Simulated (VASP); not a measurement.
**Gd3PbC: single point with revPBE**

Crystal: Gd3PbC.

```xyz
5
Lattice="5.7887 0.0000 0.0000 0.0000 5.7887 0.0000 0.0000 0.0000 5.7887" Properties=species:S:1:pos:R:3 pbc="T T T"
Gd    0.0000    2.8944    2.8944
Gd    2.8944    2.8944    0.0000
Gd    2.8944    0.0000    2.8944
Pb    2.8944    2.8944    2.8944
C     0.0000    0.0000    0.0000
```

```json
{
 "Program": "VASP 6.6.1",
 "Task": "single point",
 "Functional": "revPBE",
 "Potentials or basis": "VASP PAW PBE potentials, release 64 (Gd, Pb_d, C)",
 "Cutoff": "520 eV",
 "k mesh": "5 × 5 × 5",
 "Occupations": "fermi-dirac, width 0.1 eV",
 "Spin": "collinear spin, ferromagnetic start",
 "Starting moments": "[9.1, 9.1, 9.1, 0.0, 0.0] μB"
}
```

| Property | Result |
| --- | --- |
| Pressure | 1.6 GPa |
| Net moment | 20.97 μB per cell |
| Site moments | Gd +6.77; Pb -0.06; C -0.52 μB |
| Valence electrons inside the program's atomic spheres | Gd 15.22; Pb 12.53; C 1.99 |

Levels at points of the mesh, in eV from the Fermi level:
Spin up:
```
           k point  band 44  band 45  band 46  band 47  band 48
(0.00, 0.00, 0.00)    -0.71    -0.55    -0.55    -0.43    -0.43
```
Spin down:
```
           k point  band 21  band 22  band 23  band 24  band 25  band 26  band 27  band 28  band 29  band 30
(0.00, 0.00, 0.00)    -0.83    -0.83    -0.73    -0.18    -0.18    -0.18     0.31     0.33     0.33     0.33
```

Wall time 17 min on 1 thread of Intel(R) Xeon(R) Platinum 8488C (Sapphire Rapids) (shared host), peak memory 0.51 GiB.

Caveat: the highest band isn't always empty, so the run may have too few bands; the PAW data sets were made with another functional, which shifts forces and pressure a little; spin-orbit coupling is left out, which moves the levels of the heavy elements; semilocal functionals describe open f shells poorly, which spoils levels, moments and volumes. The state reached can hang on the start; a lower one may exist.

Checking the settings:

There is a warning in the output of the VASP run above:

```
Your highest band is occupied at some k-points! Unless you are
performing a calculation for an insulator or semiconductor, without
unoccupied bands, you have included TOO FEW BANDS!! Please increase
the parameter NBANDS in file INCAR to ensure that the highest band
is unoccupied at all k-points. It is always recommended to include
a few unoccupied bands to accelerate the convergence of
molecular-dynamics runs (even for insulators or semiconductors),
since the presence of unoccupied bands improves wavefunction
prediction and helps to suppress 'band-crossings'.
```

With 48 bands the highest one wasn't always empty. A run without an empty band can't tell whether further states should be occupied, and if they should, its results are off.

So the calculation was run again with this line in the INCAR, and nothing else changed:

```
NBANDS = 68
```

The warning no longer appears.

|  | first run | second run |
| --- | --- | --- |
| energy per atom, σ → 0 (eV) | -7.8550 | -7.8582 |
| pressure (GPa) | 1.56 | 1.50 |
| size of the cell's net moment (μB) | 20.97 | 21.03 |

With the change the energy per atom falls by 0.0032 eV and the net moment rises by 0.06 μB. As far as this setting goes, the second run's values are the better ones. The other settings and the input cell are as before, and weren't tested.

Both runs used VASP 6.6.1, the later one in a build with local bug fixes that don't change this comparison. The second took 12 min on one core of an Intel Xeon 6975P-C, on a shared host.

The calculation was launched with:

```sh
cat potpaw_PBE.64/Gd/POTCAR potpaw_PBE.64/Pb_d/POTCAR potpaw_PBE.64/C/POTCAR > POTCAR
mpirun -np 1 vasp_std > vasp.out
```
